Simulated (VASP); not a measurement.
Runs of VASP 6.6.1 on Pt. The structure is that of space group P6_3/mmc (No. 194), or close to it. The cells are those of the table. This isn't the form of Pt at room conditions, which is fcc.

```tsv
task	cell	k mesh	cutoff (eV)	gap on the mesh (eV)	pressure (GPa)	relaxed volume (Å³/atom)
single point	a = 2.894, b = 2.894, c = 9.333 Å, angles 90.0, 90.0, 120.0°, 4 atoms	9 × 9 × 2	520	none	-24.3	-
single point	a = 2.740, b = 2.740, c = 9.246 Å, angles 90.0, 90.0, 120.0°, 4 atoms	6 × 6 × 2	520	none	-0.3	-
single point	a = 2.752, b = 2.752, c = 9.192 Å, angles 90.0, 90.0, 120.0°, 4 atoms	9 × 9 × 2	520	none	-0.4	-
relaxation of cell and atoms	relaxed from a = 2.740, b = 2.740, c = 9.246 Å, angles 90.0, 90.0, 120.0°, 4 atoms	9 × 9 × 2	600	-	-0.1	(a)
relaxation of cell and atoms	relaxed from a = 2.894, b = 2.894, c = 9.333 Å, angles 90.0, 90.0, 120.0°, 4 atoms	6 × 6 × 2	600	-	0.0	15.01
single point	a = 2.750, b = 2.750, c = 9.209 Å, angles 90.0, 90.0, 120.0°, 4 atoms	21 × 21 × 6	520	none	-0.4	-
```

Alike in all rows: level PBEsol; potentials or basis VASP PAW PBE potentials, release 64 (Pt); no spin polarisation; smearing gaussian 0.1 eV.

**Question.** Fill in the values left out.

**Answer.** (a) 15.07.

Caveats: some runs use coarse meshes; the PAW data sets were made with another functional, which shifts forces and pressure a little; spin-orbit coupling is left out, which moves the levels of the heavy elements; the highest band isn't always empty, so the run may have too few bands (at least some runs); the cell stands under tension (at least some runs).

A k mesh can miss the band edges, and the runs leave out spin-orbit coupling on Pt.

A gap of «none» marks levels without a gap at the run's occupations.

Wall times with 4 atoms in the input: PBEsol single point (4 runs), 26 s to 3.2 min each; PBEsol cell relaxation (2 runs), 1.8 to 4 min each. They ran on one MPI rank of Intel Xeon Platinum 8488C (Sapphire Rapids). Launch command: `mpirun -np 1 vasp_std > vasp.out`. This isn't a like-for-like benchmark. The hosts were shared with other jobs, which can slow a run.

A second look at the settings:

There is a warning in the output of one of the VASP runs behind these results (Pt, PBEsol, 6×6×2 mesh):

```
Your highest band is occupied at some k-points! Unless you are
performing a calculation for an insulator or semiconductor, without
unoccupied bands, you have included TOO FEW BANDS!! Please increase
the parameter NBANDS in file INCAR to ensure that the highest band
is unoccupied at all k-points. It is always recommended to include
a few unoccupied bands to accelerate the convergence of
molecular-dynamics runs (even for insulators or semiconductors),
since the presence of unoccupied bands improves wavefunction
prediction and helps to suppress 'band-crossings'.
```

With 24 bands the highest one wasn't always empty. A run without an empty band can't tell whether further states should be occupied, and if they should, its results are off.

The run was repeated with this line in the INCAR, all else as before:

```
NBANDS = 34
```

The warning no longer appears.

|  | first run | second run |
| --- | --- | --- |
| relaxed volume per atom (Å³) | 15.01 | 15.01 |
| relaxed length of the first cell vector (Å) | 2.740 | 2.740 |

Here the values hardly move, which could only be known by checking.

Both runs used VASP 6.6.1, the later one in a build with local bug fixes. The second took 193 s on one core of an Intel Xeon 6975P-C, on a shared host.
